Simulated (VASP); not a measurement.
**Y(0001), as cut: electronic structure**

Aim: model Y(0001) by a slab and find how far its highest filled level lies below the vacuum.

Method: PBE; plane waves and PAW (Y_sv), in VASP 6.6.1.

This is a report of a sequence of runs, with most program output left out.

### Step 1. The structure

The cell holds 5 atoms: 5 Y. Cell: a = 3.650 Å, b = 3.650 Å, c = 29.468 Å, α = 90.0°, β = 90.0°, γ = 60.0°. Vacuum lies along c.

Structure file:

```xyz
5
Lattice="3.6500 0.0000 0.0000 1.8250 3.1610 0.0000 0.0000 0.0000 29.4683" Properties=species:S:1:pos:R:3
Y     0.0000    0.0000    9.0000
Y     3.6500    2.1073   11.8671
Y     0.0000    0.0000   14.7341
Y     3.6500    2.1073   17.6012
Y     0.0000    0.0000   20.4683
```

### Step 2. Potential and states of the slab

A static run writes the electrostatic potential without exchange and correlation (LVHAR), which is flat in the vacuum and gives the level to count from. The dipole correction cancels the field that unlike faces would set up across the vacuum.

Input file INCAR:

```
SYSTEM = Y
PREC = Normal
ENCUT = 300
EDIFF = 1E-06
NELM = 120
ISMEAR = -1
SIGMA = 0.1
LREAL = .FALSE.
ALGO = Fast
GGA = PE
NBANDS = 43
LORBIT = 11
LWAVE = .FALSE.
LCHARG = .TRUE.
IDIPOL = 3
LDIPOL = .TRUE.
DIPOL = 0.5 0.5 0.5
LVHAR = .TRUE.
LVACPOTAV = .TRUE.
LELF = .TRUE.
NEDOS = 1500
```

Input file POSCAR:

```
Y
1.0
    3.6500000000      0.0000000000      0.0000000000
    1.8250000000      3.1609927238      0.0000000000
    0.0000000000      0.0000000000     29.4683000000
Y
5
Direct
    0.0000000000      0.0000000000      0.3054129353
    0.6666666667      0.6666666667      0.4027064676
    0.0000000000      0.0000000000      0.5000000000
    0.6666666667      0.6666666667      0.5972935324
    0.0000000000      0.0000000000      0.6945870647
```

Input file KPOINTS:

```
Automatic mesh
0
Gamma
18 18 1
0 0 0
```

Input file KPOINTS_OPT:

```
Line mode
14
Line-mode
Reciprocal
  0.00000000   0.00000000   0.00000000 GAMMA
  0.00000000  -0.50000000   0.00000000 M

  0.00000000  -0.50000000   0.00000000 M
  0.33333333  -0.33333333   0.00000000 K

  0.33333333  -0.33333333   0.00000000 K
  0.00000000   0.00000000   0.00000000 GAMMA
```

The projector-augmented-wave data sets are Y_sv (PBE family, release 64).

Command:

```console
$ mpirun -np 2 vasp_std
```

Elapsed: 5.3 min, on 2 MPI ranks of AMD EPYC 7R43, shared host; peak memory 0.5 GiB.

This run has no spin polarisation. Its electron count is odd, so without a moment it is a metal by construction.

Numbers from this step:

- electronic cycles: 33
- electrons: 55
- free energy (TOTEN): -30.88 eV
- energy at zero smearing: -30.69 eV
- Fermi energy: -0.1532 eV
- labelled metallic, from the levels on this mesh: yes
- DOS at the Fermi level: 11.47 states/eV/cell
- dipole moment: 0, 0, 0 e·Å
- vacuum levels: 3.214, 3.214 eV
- work functions of the upper and lower face: 3.367, 3.367 eV

Electronic bands along the path, in eV, zero at the Fermi level; # counts the bands kept:

| point | #5 | #6 | #7 | #8 | #9 | #10 | #11 | #12 |
| --- | --- | --- | --- | --- | --- | --- | --- | --- |
| Γ | -2.01 | 0.18 | 0.18 | 0.75 | 0.82 | 1.32 | 1.56 | 1.56 |
| 0.54 of the way | -0.97 | -0.18 | -0.15 | 0.05 | 0.32 | 0.40 | 0.49 | 1.06 |
| M | -1.19 | -0.63 | -0.35 | -0.10 | -0.10 | 0.55 | 0.59 | 1.29 |
| 0.46 of the way | -0.87 | -0.50 | -0.31 | -0.04 | -0.01 | 0.51 | 0.53 | 0.76 |
| K | -0.52 | -0.41 | -0.41 | -0.11 | -0.01 | 0.29 | 0.47 | 0.51 |
| 0.46 of the way | -0.59 | -0.25 | -0.21 | 0.02 | 0.04 | 0.20 | 0.25 | 0.91 |
| Γ | -2.01 | 0.18 | 0.18 | 0.75 | 0.82 | 1.32 | 1.56 | 1.56 |

The density of states has structure finer than the step of the table below, so its rows give means over 1 eV, whole bins alone (the curve runs from -12.0 to 7.73 eV). Peaks (eV: height): total 0.0: 11.5, 1.2: 10.3, 2.1: 9.33; Y s -1.7: 0.642; Y p 0.0: 1.64, 1.2: 1.20; Y d 0.0: 4.87, 2.1: 6.22, 4.4: 2.82.

Means over bins of 0.071 eV. Table of density of states by energy, zero at the Fermi level; means over each step; values in states/eV/cell:

| energy (eV) | total | Y s | Y p | Y d |
| --- | --- | --- | --- | --- |
| -6 | 0 | 0 | 0 | 0 |
| -5 | 0.0241 | 0.00695 | 4.0e-4 | 0 |
| -4 | 0.554 | 0.152 | 0.0286 | 0.00361 |
| -3 | 1.32 | 0.314 | 0.138 | 0.0513 |
| -2 | 3.15 | 0.528 | 0.349 | 0.550 |
| -1 | 5.28 | 0.377 | 0.517 | 1.88 |
| 0 | 9.82 | 0.0981 | 1.39 | 4.14 |
| 1 | 8.54 | 0.0516 | 1.07 | 4.46 |
| 2 | 8.66 | 0.0507 | 0.486 | 5.58 |
| 3 | 6.13 | 0.0471 | 0.410 | 3.89 |
| 4 | 3.11 | 0.0256 | 0.158 | 2.31 |
| 5 | 1.41 | 0.0128 | 0.0671 | 1.10 |
| 6 | 0.00628 | 2.3e-6 | 6.6e-4 | 0.00473 |
| 7 | 0 | 0 | 0 | 0 |

The planar average of the electrostatic potential oscillates, so the rows of the table below give means over windows of 2.92 Å about each position, cut where the curve ends. Its maxima inside the range that stand out by 2 % of the span (Å: eV): 10.4: 0.925, 13.3: 0.755, 16.1: 0.755, 19.1: 0.925. Its minima: 9.0: -6.80, 11.9: -6.36, 14.7: -6.49, 17.5: -6.36, 20.5: -6.80.

Zero at the Fermi level. The planar average of the electrostatic potential by height; means over each step:

| height (Å) | planar average of the electrostatic potential (eV) |
| --- | --- |
| 1.46 | 3.37 |
| 4.38 | 3.35 |
| 7.30 | 0.383 |
| 10.22 | -3.02 |
| 13.14 | -3.02 |
| 16.06 | -3.04 |
| 18.98 | -2.98 |
| 21.90 | -0.533 |
| 24.82 | 3.34 |
| 27.74 | 3.37 |

Density of states in the PAW spheres, an atom over height of the layer and energy from the Fermi level.

Values in states/eV, 22 rows by 5 columns, each cell a mean:
```
1.63 0.68 0.83 0.68 1.63
1.32 1.21 1.24 1.21 1.32
0.91 0.94 0.86 0.94 0.91
0.54 0.59 0.62 0.59 0.54
0.52 0.54 0.56 0.54 0.52
0.40 0.45 0.47 0.45 0.40
0.26 0.30 0.32 0.30 0.26
0.17 0.18 0.18 0.18 0.17
0.12 0.12 0.13 0.12 0.12
0.09 0.09 0.10 0.09 0.09
0.06 0.07 0.06 0.07 0.06
0.04 0.05 0.05 0.05 0.04
0.01 0.02 0.03 0.02 0.01
0.00 0.00 0.01 0.00 0.00
0.00 0.00 0.00 0.00 0.00
0.00 0.00 0.00 0.00 0.00
0.00 0.00 0.00 0.00 0.00
0.00 0.00 0.00 0.00 0.00
0.00 0.00 0.00 0.00 0.00
0.00 0.00 0.00 0.00 0.00
0.00 0.00 0.00 0.00 0.00
0.00 0.00 0.00 0.00 0.00
```
Columns: height of the layer (Å) from 9 to 20.5; rows upwards: energy from the Fermi level (eV) from -7.9 to 0.5.

Force by atom:

| atom | x (eV/Å) | y (eV/Å) | z (eV/Å) | size |
| --- | --- | --- | --- | --- |
| Y1 | 0.000 | 0.000 | 0.183 | 0.183 |
| Y2 | 0.000 | 0.000 | -0.179 | 0.179 |
| Y3 | 0.000 | 0.000 | 0.000 | 0.000 |
| Y4 | 0.000 | 0.000 | 0.179 | 0.179 |
| Y5 | 0.000 | 0.000 | -0.183 | 0.183 |

Valence density in the ca plane at fractional y = 0.000, with atoms of Y within 0.2 Å of it. It is the smooth field of the valence electrons, not physical close to the nuclei.

Ten steps, logarithmic in the rise over the least value, from '0' (0.0 e/Å³) to '9' (4.9 e/Å³), each cell a mean:
```
86422222222358998632222222236899852100000000
75322222222246787432222222224688642100000000
43222233222224554322223322223455421000000000
22222333322222222222233332222232211000000000
22222344322222222222234432222222211000000000
22222344322222222222234432222222211000000000
32222233322223343222223332222344321000000000
64222222222235675422222222223566531100000000
86322222222257898532222222235799752100000000
97422222222368999632222222236899862100000000
```
Columns run along c (16.0 Å, from fractional 0.32 to 0.86 of the cell), rows up along a (3.6 Å). Atoms in or near the plane, at fractional coordinates: Y at (0.50, 0.00), Y at (0.69, 0.00).

Electrostatic potential energy in the ca plane at fractional y = 0.000, with atoms of Y within 0.2 Å of it. With pseudopotentials it is smooth inside the atoms' cores, unlike the true potential.

Ten even steps from '0' (-21 eV) to '9' (3 eV), each cell a mean:
```
02589999998731000368999999863000036899999999
14689988898752112478988889874211247899999999
46888877788875445788877778887543568999999999
78998655678988777898865568898777789999999999
89998644578999888998754457899988899999999999
89998654578998888998764467899888889999999999
67898766788886556788876678888655678999999999
35789888888863223578888888885322357899999999
03689999998741001368999999873100136899999999
02589999998630000268999999862000025899999999
```
Columns run along c (16.0 Å, from fractional 0.32 to 0.86 of the cell; values clipped at the 3rd and 97th percentile), rows up along a (3.6 Å). Atoms in or near the plane, at fractional coordinates: Y at (0.50, 0.00), Y at (0.69, 0.00).

ELF in the ca plane at fractional y = 0.000, with atoms of Y within 0.2 Å of it. It is the smooth field of the valence electrons, not physical close to the nuclei.

Ten even steps from '0' (0.00) to '9' (0.79), each cell a mean:
```
96227887775148998623677887414899862000000030
74135543454226887413543445422688741011000000
32233211123212343123211112331244311221100000
23442122112432111343112211344211123442100000
45641133212554323553113321356433355543100000
24541123212543212453112311354322234543100000
22332111113321222133211112332222212232100000
53134322234214675213432234422567621111000000
86236776664137998523676677414899851000000000
97227999985258999723789998425999972000000000
```
Columns run along c (16.0 Å, from fractional 0.32 to 0.86 of the cell), rows up along a (3.6 Å). Atoms in or near the plane, at fractional coordinates: Y at (0.50, 0.00), Y at (0.69, 0.00).

Only the dipole across the slab is computed (IDIPOL = 3); zeros along the plane are no results.

The density of states holds every band computed, so its fall toward the upper end of the range is no gap.

The map of layer states is cut here 0.5 eV above the Fermi level, so it leaves out the states above that.

The vacuum level lies 3.37 eV above the Fermi level at the upper face; both faces agree, as the slab has next to no dipole.

The program found no field-free point at its default tolerance, but its printed level agrees with the flat part of the planar average.

On this mesh the fine structure of the density of states is sampling noise, and high empty states may be cut by the number of bands.

### Step 3. The slab in a field, field -0.05

A field across the slab, with the atoms held, gives the electronic response: the dipole changes linearly with the field, and the energy has a linear term from the slab's own dipole and a quadratic one from its polarisability.

Input file INCAR:

```
SYSTEM = Y
PREC = Normal
ENCUT = 300
EDIFF = 1E-06
NELM = 120
ISMEAR = -1
SIGMA = 0.1
LREAL = .FALSE.
ALGO = Fast
GGA = PE
NBANDS = 34
LORBIT = 11
LWAVE = .FALSE.
LCHARG = .FALSE.
KPAR = 2
IDIPOL = 3
LDIPOL = .TRUE.
DIPOL = 0.5 0.5 0.5
EFIELD = -0.05
LVHAR = .TRUE.
```

POSCAR is that of step 2.

KPOINTS is that of step 2.

Command:

```console
$ mpirun -np 2 vasp_std
```

Elapsed: 8.4 min, on 2 MPI ranks; peak memory 0.47 GiB.

The electronic loop did not meet EDIFF within NELM cycles, so this run is left out of the comparison.

### Step 4. The slab in a field, field 0.05

INCAR, as its differences from that of step 3:

```diff
@@ -18,3 +18,3 @@
 DIPOL = 0.5 0.5 0.5
-EFIELD = -0.05
+EFIELD = 0.05
 LVHAR = .TRUE.
```

POSCAR is that of step 3.

KPOINTS is that of step 3.

Command:

```console
$ mpirun -np 2 vasp_std
```

The job ended after 12 min (2 MPI ranks; peak memory 0.47 GiB).

The electronic loop did not meet EDIFF within NELM cycles, so this run is left out of the comparison.

### Step 5. The slab in a field, field 0.1

INCAR, as its differences from that of step 4:

```diff
@@ -18,3 +18,3 @@
 DIPOL = 0.5 0.5 0.5
-EFIELD = 0.05
+EFIELD = 0.1
 LVHAR = .TRUE.
```

POSCAR is that of step 4.

KPOINTS is that of step 4.

Command:

```console
$ mpirun -np 2 vasp_std
```

Wall time 10 min (2 MPI ranks); peak memory 0.49 GiB.

The run was stopped at its time limit, so it gives no result of its own.

### Step 6. Putting the energies together

This step: slab, PBE; plane waves and PAW (VASP 6.6.1).

Derived from the runs above.

### Step 7. Summary of results

| Quantity | Value |
| --- | --- |
| work function of the slab | 3.37 eV |

**Reading.** The work function is 3.37 eV at both faces. No atom was relaxed. The cell in the plane was kept as given and was not relaxed here.

### Getting the failed run to converge

The run in a field in step 3 didn't reach self-consistency in the 120 steps that NELM allowed. Late in its longest cycle it stood at:

```text
RMM: 118    -0.308780692463E+02   -0.13884E-05   -0.14019E-05   519   0.137E-03    0.701E-03
RMM: 119    -0.308780705420E+02   -0.12957E-05   -0.13087E-05   522   0.137E-03    0.724E-03
RMM: 120    -0.308780718865E+02   -0.13445E-05   -0.13568E-05   522   0.136E-03
```

VASP says so:

```text
 -----------------------------------------------------------------------------
|                                                                             |
|           W    W    AA    RRRRR   N    N  II  N    N   GGGG   !!!           |
|           W    W   A  A   R    R  NN   N  II  NN   N  G    G  !!!           |
|           W    W  A    A  R    R  N N  N  II  N N  N  G       !!!           |
|           W WW W  AAAAAA  RRRRR   N  N N  II  N  N N  G  GGG   !            |
|           WW  WW  A    A  R   R   N   NN  II  N   NN  G    G                |
|           W    W  A    A  R    R  N    N  II  N    N   GGGG   !!!           |
|                                                                             |
|     The electronic self-consistency was not achieved in the given           |
|     number of steps (NELM). The forces and other quantities evaluated       |
|     might not be reliable so examine the results carefully. If you find     |
|     spurious results, we suggest increasing NELM, if you were close to      |
|     convergence or switching to a different ALGO or adjusting the           |
|     density mixing parameters otherwise.                                    |
|                                                                             |
 -----------------------------------------------------------------------------
```

The new tries, beside the failed run:

| run | outcome | wall time |
| --- | --- | --- |
| first run | not converged after 120 cycles | 8.4 min |
| the same settings | not converged after 120 cycles | 3.4 min |
| Davidson's method in place of the faster RMM-DIIS and more electronic steps | converged after 66 cycles | 2.3 min |

The first run was on 2 MPI ranks of AMD EPYC 7R43 (Zen 3), shared host. The new runs used another build of VASP 6.6.1, on 4 MPI ranks of AMD EPYC (Zen 3) in a virtual machine, shared host. The input that worked differs from the first in these lines:

```diff
-NELM = 120
+NELM = 400
-ALGO = Fast
+ALGO = Normal
-KPAR = 2
+KPAR = 4
```

KPAR shares the k points among the ranks. Started by `mpirun -np 4 vasp_std`, it ends with:

```text
DAV:  64    -0.308782747286E+02   -0.17088E-05   -0.18975E-07  1462   0.184E-03    0.247E-03
DAV:  65    -0.308782769202E+02   -0.21916E-05   -0.18459E-07  1514   0.200E-03    0.181E-03
DAV:  66    -0.308782769411E+02   -0.20943E-07   -0.12039E-07  1414   0.150E-03
   1 F= -.30878277E+02 E0= -.30694838E+02  d E =-.366878E+00
```

Among its results: energy -30.6948 eV; no gap.

[Lines on the potential files, build, host, timing and source positions are cut from VASP's logs without a mark.]

[Logs are printed without paths, hosts, clocks, repeated set-up lines and the standing remarks that a program may print on its own settings, such as how far it seeks lower states.]

[Hosts, paths, dates, database ids (printed as entryN), source tags and the programs' standing remarks are cut or masked in the printed files.]

[In band tables of VASP the shares of atoms and orbitals are scaled to a sum of 1 inside the atoms' spheres.]

[Runs that stopped without an error message from VASP are left out.]
